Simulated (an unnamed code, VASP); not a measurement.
## One calculation of Ir, two programs

```
Ir
1.0
     2.71486    0.00000    0.00000
    -1.35743    2.35114    0.00000
     0.00000    0.00000    8.86674
Ir
4
Direct
  0.00000 0.00000 0.00000
  0.00000 0.00000 0.50000
  0.33333 0.66667 0.25000
  0.66667 0.33333 0.75000
```

Alike in both runs: task relaxation of cell and atoms; functional LDA; k mesh 13 × 13 × 4; occupations fermi-dirac, width 0.1 eV; no spin polarisation.

|  | VASP | unnamed code |
| --- | --- | --- |
| version | VASP 6.6.1 | unnamed code |
| potentials or method | VASP PAW LDA potentials, release 64 (Ir), cutoff 500 eV | plane waves (420 eV) with PAW, scalar-relativistic |
| valence electrons in the cell | 36 | 68 |

```tsv
	VASP	unnamed code	unnamed code less VASP
relaxed volume (Å³/atom)	13.96	13.88	-0.088
relaxed cell length with the largest relative difference (Å)	2.703	2.697	-0.0059
```

The unnamed code warns that its potentials were made for another functional, while VASP's fit it. LDA's correlation is that of Perdew and Zunger in VASP and of Perdew and Wang (1992) in the unnamed code. VASP's potentials hold 36 valence electrons a cell and the unnamed code's 68, so a difference there can come from the potentials and not from the codes.

Spin-orbit coupling is off throughout. Noted on VASP's run: too few bands were computed for a metal, which may touch its energy and stress.

Checking the settings:

The output of the VASP run above holds a warning:

```
Your highest band is occupied at some k-points! Unless you are
performing a calculation for an insulator or semiconductor, without
unoccupied bands, you have included TOO FEW BANDS!! Please increase
the parameter NBANDS in file INCAR to ensure that the highest band
is unoccupied at all k-points. It is always recommended to include
a few unoccupied bands to accelerate the convergence of
molecular-dynamics runs (even for insulators or semiconductors),
since the presence of unoccupied bands improves wavefunction
prediction and helps to suppress 'band-crossings'.
```

With 22 bands the highest one wasn't always empty. A run without an empty band can't tell whether further states should be occupied, and if they should, its results are off.

So the calculation was run again with this line in the INCAR, all else as before:

```
NBANDS = 31
```

The warning no longer appears.

|  | first run | second run |
| --- | --- | --- |
| relaxed volume per atom (Å³) | 13.96 | 13.96 |
| relaxed length of the first cell vector (Å) | 2.703 | 2.703 |

Here the values hardly move, which could only be known by checking.

Both runs used VASP 6.6.1, the later one in a build with local bug fixes.
